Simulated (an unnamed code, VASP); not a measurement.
# Sb in two plane-wave programs, part 2 of 2

Aim: how closely do two programs agree when they are given the same cell, functional and k mesh? The cell is taken from a series of runs on this material, whose earlier steps may have relaxed, scaled, displaced or heated it; both programs get it as it stands.

VASP 6.6.1 and the unnamed code.

So far: Starting point; the unnamed code: zone-centre phonons, PBE, pair 1; VASP: zone-centre phonons, PBE, pair 1.

## (4) Side by side

Known differences besides the potentials themselves: fixed occupations in the unnamed code, narrow Gaussian smearing in VASP; the unnamed code cuts the interaction across the vacuum, VASP repeats the sheet with a dipole correction (LDIPOL); the data sets hold 30 valence electrons in the unnamed code (on its PAW soft_1 files) and 10 in VASP; the cutoff is 420 eV in the unnamed code and 500 eV in VASP. Total energies have different zeros and are not compared.

Both answers:

| quantity | unnamed code | VASP | difference |
| --- | --- | --- | --- |
| optical mode 1 (cm⁻¹) | 151.5 | 153.3 | -1.17 % |
| optical mode 2 (cm⁻¹) | 156.2 | 158.0 | -1.11 % |
| optical mode 3 (cm⁻¹) | 192.0 | 195.3 | -1.66 % |

Modes are paired by rising frequency, not by their patterns, so a pair may set unlike modes beside each other; they are those without the splitting of longitudinal modes. Where the cell holds vacuum, a pressure given here is an average over it and none of the material.

## (5) VASP: zone-centre phonons, PBE, pair 2

Second derivatives magnify differences that forces hide, and they need a tight electronic threshold.

File INCAR:

```
SYSTEM = Sb
PREC = Accurate
ENCUT = 500
EDIFF = 1E-08
NELM = 120
ISMEAR = 0
SIGMA = 0.01
LREAL = .FALSE.
ALGO = Normal
GGA = PE
NBANDS = 11
LORBIT = 11
LWAVE = .FALSE.
LCHARG = .FALSE.
ISIF = 2
LDIPOL = .TRUE.
IDIPOL = 3
DIPOL = 0.5 0.5 0.369
LVHAR = .TRUE.
IBRION = 8
LASPH = .TRUE.
GGA_COMPAT = .FALSE.
EFERMI = MIDGAP
NELMDL = -8
KPAR = 2
```

File POSCAR:

```
Sb
1.0
    4.1232575468      0.0000000000      0.0000000000
   -2.0616287734      3.7493880709      0.0000000000
    0.0000000000      0.0000000000     27.0800000000
Sb
2
Direct
    0.3352227825      0.6704455650      0.3987540658
    0.6647772175      0.3295544350      0.3397983714
```

File KPOINTS:

```
Automatic mesh
0
Gamma
9 9 1
0 0 0
```

The projector-augmented-wave data sets are Sb (PBE family, release 64).

On the command line:

```
$ mpirun -np 2 vasp_std
```

Numbers of over 12 decimals in the logs are rounded to 6 here.

What it wrote:

```text
[... set-up lines as in an earlier step ...]
 entering main loop
       N       E                     dE             d eps       ncg     rms          rms(c)
DAV:   1     0.544194147665E+02    0.54419E+02   -0.24054E+03   550   0.531E+02
DAV:   2    -0.271661737705E+01   -0.57136E+02   -0.52547E+02   844   0.857E+01
DAV:   3    -0.803542206126E+01   -0.53188E+01   -0.53091E+01   809   0.336E+01
DAV:   4    -0.810702855432E+01   -0.71606E-01   -0.71598E-01   677   0.503E+00
[...]
DAV:  24    -0.806939758232E+01   -0.11564E-06   -0.11430E-09   618   0.866E-05    0.562E-06
DAV:  25    -0.806939759604E+01   -0.13724E-07    0.80321E-10   518   0.194E-05    0.346E-06
DAV:  26    -0.806939760302E+01   -0.69797E-08    0.82423E-10   490   0.137E-05
   1 F= -.80693976E+01 E0= -.80693976E+01  d E =0.000000E+00
 Linear response reoptimize wavefunctions to high precision
DAV:   1    -0.806939760355E+01   -0.52188E-09    0.86579E-10   479   0.378E-06
DAV:   2    -0.806939760356E+01   -0.17508E-10    0.87664E-10   431   0.127E-06
 Linear response DOF=           3
 Linear response progress:
[...]
RMM:   9    -0.237084914711E-01    0.97036E-07   -0.10249E-09  1042   0.128E-04    0.162E-05
RMM:  10    -0.237085261464E-01   -0.34675E-07   -0.55106E-10  1013   0.573E-05    0.372E-06
RMM:  11    -0.237085334396E-01   -0.72933E-08   -0.35556E-10  1056   0.152E-05    0.226E-06
 first order change of Fermi-energy   0.13116E+01
 force on displaced ion       1 direction 2 :  -0.000  -5.274  -0.308
 Linear response progress:
  Degree of freedom:   3/  3
       N       E                     dE             d eps       ncg     rms          rms(c)
RMM:   1    -0.391087736837E-01   -0.39109E-01    0.12249E-02  1139   0.103E+00
RMM:   2    -0.384416449679E-01    0.66713E-03   -0.14703E-03  1012   0.227E-01    0.121E-01
RMM:   3    -0.367522822306E-01    0.16894E-02   -0.29042E-03  1019   0.171E-01    0.703E-02
RMM:   4    -0.364556753794E-01    0.29661E-03   -0.15414E-04   988   0.572E-02    0.352E-02
[...]
RMM:  22    -0.365491696317E-01   -0.50784E-07    0.53111E-10   937   0.343E-06    0.421E-07
RMM:  23    -0.365491852532E-01   -0.15622E-07   -0.38001E-11   815   0.181E-06    0.559E-07
RMM:  24    -0.365491846709E-01    0.58228E-09    0.11953E-10   778   0.148E-06    0.181E-07
 first order change of Fermi-energy   0.32697E+01
 force on displaced ion       1 direction 3 :  -0.000  -0.310  -8.504
 Linear response finished
```

From OUTCAR (step 5):

```text
  Total       -0.2251183     -1.3301472      0.1228414      0.0000000      0.0043077      0.0000000
  in kB       -0.8615331     -5.0905040      0.4701169      0.0000000      0.0164855      0.0000000
  external PRESSURE =      -1.8273067 kB  Pullay stress =       0.0000000 kB

 POSITION                                       TOTAL-FORCE (eV/Angst)
 -----------------------------------------------------------------------------------
     -0.00000      2.51376     10.79826         0.000000      0.002649      0.077976
      2.06163      1.23563      9.20174         0.000000     -0.002649     -0.077976
 -----------------------------------------------------------------------------------
    total drift:                               -0.000000      0.000001      0.000003

[... 1 part as in an earlier step ...]

[... 1 further part left out ...]
```

## (6) the unnamed code: zone-centre phonons, PBE, pair 2

The same cell, functional and mesh now go to the unnamed code, which takes its cutoff from its data sets.

The cell is taken from a series of runs on this material, whose earlier steps may have relaxed, scaled, displaced or heated it; both programs get it as it stands.

File input.yaml:

```yaml
crystal:
  lattice:
    - [4.1232575468, 0.0, 0.0]
    - [-2.0616287734, 3.7493880709, 0.0]
    - [0.0, 0.0, 27.08]
  atoms:
    - { symbol: Sb, position: [0.3352227825, 0.670445565, 0.3987540658] }
    - { symbol: Sb, position: [0.6647772175, 0.329554435, 0.3397983714] }
  periodic: [true, true, false]
kpoints:
  mp_grid: { grid: [9, 9, 1] }
hamiltonian:
  xc: pbe
  pseudopotentials: { kind: paw, paw: { folder: soft_1 } }
scf:
  occupations: { method: fixed }
output:
  eigenvalues: true
phonons:
  method: dfpt
```

On the command line:

```
$ dft run input.yaml --threads 4 --pin off --max-ram 16384MiB --backend cpu --events-out ev --progress --plain --runs-dir out
```

What it wrote:

```text
[...]
Crystal: 2 atoms, lattice volume = 418.648 Å³
Basis set: ecut = 420 eV, 8121 PW (Γ), exchange–correlation on 60×60×384 points (8 copies of the dense FFT grid, shifted against one another)
Bands: 19, of which v1, the nominal top of the filled ones, is band 15 counted from 1 (14 counted from 0)
Symmetry: 4 space group operations
[...]
k-point 2: bands = [... 11 lower, -11.3225, -7.2852, -5.5983, -5.2994, -3.2690, -1.7048, -1.5063, -0.0651]
  k-point 24: bands = [... 11 lower, -12.0857, -7.5388, -7.3816, -5.6137, -2.5102, -2.4223, -1.5376, 0.5901]
[...]
ASR residual: 1.344e-4 → 0.000e0 eV/Å²; symmetrization residual: 4.430e-6 eV/Å²
[...]
ASR residual per site (eV/Å²): 1.19e-4 1.34e-4
  Γ frequencies (cm⁻¹): 0.00 0.00 0.00 151.25 156.51 191.99
[...]
[key lines of the parts left out:]
SCF converged after 9 iterations
Free energy (F): -12968.958107 eV
Fermi energy:    -4.927047 eV
```

It took 40 s on 4 threads of Arm Neoverse V1, shared host; peak memory 1.2 GiB.

## (7) Differences

What differs besides the data sets and the points named for the pairs above, as far as they apply: the data sets hold 30 valence electrons in the unnamed code (on its PAW soft_1 files) and 10 in VASP. Total energies have different zeros and are not compared.

Both answers:

| quantity | unnamed code | VASP | difference |
| --- | --- | --- | --- |
| optical mode 1 (cm⁻¹) | 151.2 | 153.1 | -1.19 % |
| optical mode 2 (cm⁻¹) | 156.5 | 158.3 | -1.13 % |
| optical mode 3 (cm⁻¹) | 192.0 | 195.2 | -1.66 % |

Modes are paired by rising frequency, not by their patterns, so a pair may set unlike modes beside each other; they are those without the splitting of longitudinal modes. Where the cell holds vacuum, a pressure given here is an average over it and none of the material.

## (8) VASP: zone-centre phonons, PBE, pair 3

Second derivatives magnify differences that forces hide, and they need a tight electronic threshold.

INCAR is that of step 5.

File POSCAR:

```
Sb
1.0
    4.2469552732      0.0000000000      0.0000000000
   -2.1234776366      3.6779711553      0.0000000000
    0.0000000000      0.0000000000     27.0800000000
Sb
2
Direct
    0.3333333333      0.6666666667      0.3986322190
    0.6666666667      0.3333333333      0.3399202182
```

KPOINTS is that of step 5.

On the command line:

```
$ mpirun -np 2 vasp_std
```

What it wrote:

```text
[... set-up lines as in an earlier step ...]
 entering main loop
       N       E                     dE             d eps       ncg     rms          rms(c)
DAV:   1     0.544972863012E+02    0.54497E+02   -0.24974E+03   264   0.541E+02
DAV:   2    -0.282587891637E+01   -0.57323E+02   -0.52178E+02   409   0.857E+01
DAV:   3    -0.800065343804E+01   -0.51748E+01   -0.51526E+01   360   0.330E+01
DAV:   4    -0.810851439583E+01   -0.10786E+00   -0.10784E+00   326   0.583E+00
[...]
DAV:  23    -0.807300396998E+01   -0.10945E-06   -0.84305E-12   359   0.771E-05    0.126E-05
DAV:  24    -0.807300403391E+01   -0.63927E-07   -0.43593E-11   293   0.633E-05    0.881E-06
DAV:  25    -0.807300404121E+01   -0.73069E-08    0.86666E-10   219   0.153E-05
   1 F= -.80730040E+01 E0= -.80730040E+01  d E =0.000000E+00
 Linear response reoptimize wavefunctions to high precision
DAV:   1    -0.807300404420E+01   -0.29893E-08    0.88755E-10   290   0.995E-06
DAV:   2    -0.807300404418E+01    0.27057E-10    0.90089E-10   216   0.141E-06
 Linear response DOF=           2
 Linear response progress:
[...]
RMM:   9    -0.235731967762E-01   -0.55070E-07    0.83452E-09  1720   0.903E-05    0.126E-05
RMM:  10    -0.235732234965E-01   -0.26720E-07    0.26947E-09  1649   0.423E-05    0.279E-06
RMM:  11    -0.235732220815E-01    0.14150E-08    0.36812E-09  1774   0.141E-05    0.128E-06
 first order change of Fermi-energy   0.80043E-04
 force on displaced ion       1 direction 1 :  -5.400  -0.001  -0.000
 Linear response progress:
  Degree of freedom:   2/  2
       N       E                     dE             d eps       ncg     rms          rms(c)
RMM:   1    -0.389249577045E-01   -0.38925E-01    0.12173E-02   534   0.102E+00
RMM:   2    -0.382922467258E-01    0.63271E-03   -0.14392E-03   484   0.225E-01    0.120E-01
RMM:   3    -0.366180789784E-01    0.16742E-02   -0.28695E-03   487   0.169E-01    0.694E-02
RMM:   4    -0.363254775804E-01    0.29260E-03   -0.15049E-04   478   0.567E-02    0.349E-02
[...]
RMM:  22    -0.364141974079E-01   -0.48371E-07   -0.13199E-09   445   0.314E-06    0.421E-07
RMM:  23    -0.364142123363E-01   -0.14928E-07   -0.16928E-09   385   0.191E-06    0.678E-07
RMM:  24    -0.364142118125E-01    0.52374E-09   -0.17570E-09   366   0.135E-06    0.204E-07
 first order change of Fermi-energy   0.11606E+01
 force on displaced ion       1 direction 3 :   0.000   0.000  -8.411
 Linear response finished
```

OUTCAR, selected parts (step 8):

```text
  Total       -0.9682685     -0.9682685      0.1215299      0.0000000      0.0000000     -0.0000000
  in kB       -3.6675134     -3.6675134      0.4603191      0.0000000      0.0000000     -0.0000000
  external PRESSURE =      -2.2915692 kB  Pullay stress =       0.0000000 kB

 POSITION                                       TOTAL-FORCE (eV/Angst)
 -----------------------------------------------------------------------------------
     -0.00000      2.45198     10.79496        -0.000000      0.000000      0.077771
      2.12348      1.22599      9.20504         0.000000     -0.000000     -0.077771
 -----------------------------------------------------------------------------------
    total drift:                               -0.000000      0.000000      0.000003

[... 2 further parts left out ...]
```

## (9) the unnamed code: zone-centre phonons, PBE, pair 3

The same cell, functional and mesh now go to the unnamed code, which takes its cutoff from its data sets.

The cell is taken from a series of runs on this material, whose earlier steps may have relaxed, scaled, displaced or heated it; both programs get it as it stands.

input.yaml, the sections that differ from step 6:

```yaml
crystal:
  lattice:
    - [4.2469552732, 0.0, 0.0]
    - [-2.1234776366, 3.6779711553, 0.0]
    - [0.0, 0.0, 27.08]
  atoms:
    - { symbol: Sb, position: [0.3333333333, 0.6666666667, 0.398632219] }
    - { symbol: Sb, position: [0.6666666667, 0.3333333333, 0.3399202182] }
  periodic: [true, true, false]
# kpoints, hamiltonian, scf, output, phonons: as in step 6
```

On the command line:

```
$ dft run input.yaml --threads 4 --pin off --max-ram 16384MiB --backend cpu --events-out ev --progress --plain --runs-dir out
```

What it wrote:

```text
[...]
Crystal: 2 atoms, lattice volume = 422.994 Å³
Basis set: ecut = 420 eV, 8245 PW (Γ), exchange–correlation on 60×60×384 points (8 copies of the dense FFT grid, shifted against one another)
Bands: 19, of which v1, the nominal top of the filled ones, is band 15 counted from 1 (14 counted from 0)
Symmetry: 12 space group operations
[...]
k-point 2: bands = [... 11 lower, -11.2852, -7.1935, -5.8757, -5.2430, -3.4873, -1.6701, -1.6586, -0.0380]
  k-point 24: bands = [... 11 lower, -12.1052, -7.4940, -7.3474, -5.6478, -2.5147, -2.3354, -1.3434, 0.7359]
[...]
ASR residual: 1.259e-4 → 0.000e0 eV/Å²; symmetrization residual: 3.764e-5 eV/Å²
[...]
ASR residual per site (eV/Å²): 1.26e-4 8.94e-5
  Γ frequencies (cm⁻¹): 0.00 0.00 0.00 153.31 153.31 190.63
[...]
[key lines of the parts left out:]
SCF converged after 9 iterations
Free energy (F): -12968.962050 eV
Fermi energy:    -5.156259 eV
```

It took 26 s on 4 threads of Arm Neoverse V1, shared host; peak memory 1.2 GiB.

## (10) Comparison

What differs besides the data sets and the points named for the pairs above, as far as they apply: the data sets hold 30 valence electrons in the unnamed code (on its PAW soft_1 files) and 10 in VASP. Total energies have different zeros and are not compared.

Compared:

| quantity | unnamed code | VASP | difference |
| --- | --- | --- | --- |
| optical mode 1 to 2 (cm⁻¹) | 153.3 | 155.3 | -1.29 % |
| optical mode 3 (cm⁻¹) | 190.6 | 193.8 | -1.65 % |

Modes are paired by rising frequency, not by their patterns, so a pair may set unlike modes beside each other; they are those without the splitting of longitudinal modes. Where the cell holds vacuum, a pressure given here is an average over it and none of the material.

## (11) Results

```json
{
 "r.m.s. difference of the optical zone-centre modes, each program's sorted by frequency (zone-centre phonons, PBE, pair 1)": "2.4 cm⁻¹",
 "difference in optical mode 3 (zone-centre phonons, PBE, pair 1)": "-1.7 %",
 "r.m.s. difference of the optical zone-centre modes, each program's sorted by frequency (zone-centre phonons, PBE, pair 2)": "2.4 cm⁻¹",
 "difference in optical mode 3 (zone-centre phonons, PBE, pair 2)": "-1.7 %",
 "r.m.s. difference of the optical zone-centre modes, each program's sorted by frequency (zone-centre phonons, PBE, pair 3)": "2.5 cm⁻¹",
 "difference in optical mode 3 (zone-centre phonons, PBE, pair 3)": "-1.7 %"
}
```

**Reading.** The r.m.s. difference of the optical zone-centre modes, each program's sorted by frequency is 2.4 cm⁻¹ (zone-centre phonons, PBE, pair 1). The data sets hold unlike numbers of valence electrons (30 in the unnamed code and 10 in VASP), so part of the differences may come from the potentials. Among the rows given in per cent, the largest difference of the zone-centre phonons, PBE, pair 1 pair is in optical mode 3, -1.7 %. Among the rows given in per cent, the largest difference of the zone-centre phonons, PBE, pair 2 pair is in optical mode 3, -1.7 %. Among the rows given in per cent, the largest difference of the zone-centre phonons, PBE, pair 3 pair is in optical mode 3, -1.7 %. 1 further pair of this series is not shown here. How closely two codes agree says nothing of how well the functional describes the real material.

## Rerun: the dipole correction in a response run

The input of VASP's phonon run in step 5 combines linear response (IBRION = 8) with the dipole correction (LDIPOL). VASP doesn't warn of that, but in this version the combination can spoil the modes that move atoms along the normal.

The rerun leaves the dipole correction out. Changes to INCAR:

```diff
-LDIPOL = .TRUE.
-IDIPOL = 3
-DIPOL = 0.5 0.5 0.369
-LVHAR = .TRUE.
-KPAR = 2
+KPAR = 4
```

KPAR shares the k points among the ranks. The runs side by side:

| run | LDIPOL |
| --- | --- |
| first run | on |
| rerun | off |
| finite displacements | on |

The modes in cm⁻¹, with imaginary ones negative and each column sorted, so that a row need not be the same vibration throughout:

| no. | first run | rerun | finite displacements | unnamed code, unchanged |
| --- | --- | --- | --- | --- |
| 1 | 0.0 | 0.0 | 0.0 | 0.0 |
| 2 | 0.0 | 0.0 | 0.0 | 0.0 |
| 3 | 0.0 | 0.0 | 0.0 | 0.0 |
| 4 | 153.1 | 153.1 | 153.0 | 151.2 |
| 5 | 158.3 | 158.3 | 158.3 | 156.5 |
| 6 | 195.2 | 195.1 | 195.1 | 192.0 |

Finite displacements (IBRION = 6) are an independent check, and do work with the dipole correction. Row by row, the rerun and that check differ by at most 0.1 cm⁻¹. The first run was on 2 MPI ranks of AMD EPYC 7R43 (Zen 3), shared host. The new runs used another build of VASP 6.6.1, on 4 MPI ranks of AMD EPYC (Zen 4) in a virtual machine, shared host.

Other runs of this study shared this setting, and were rerun too (modes are numbered from the lowest):

| run | quantity | first | rerun |
| --- | --- | --- | --- |
| PBE phonon run, first cell vector 4.329 Å | mode 4 (cm⁻¹) | 153.3 | 153.3 |
|  | mode 5 (cm⁻¹) | 158.0 | 158.0 |
| PBE phonon run, first cell vector 4.247 Å (step 8) | mode 4 (cm⁻¹) | 155.3 | 155.3 |
|  | mode 6 (cm⁻¹) | 193.8 | 193.7 |

Row by row, the first run and the rerun differ by at most 0.2 cm⁻¹. Row by row, the rerun and the unnamed code differ by at most 3.2 cm⁻¹. The other numbers above are still those of the first settings.

[Lines on the potential files, build, host, timing and source positions are cut from VASP's logs without a mark.]

[Logs are printed without paths, hosts, clocks, repeated set-up lines and the standing remarks that a program may print on its own settings, such as how far it seeks lower states.]

[Hosts, paths, dates, database ids (printed as entryN), source tags and the programs' standing remarks are cut or masked in the printed files.]

[VASP runs that did not converge can be left out without a line of their own.]
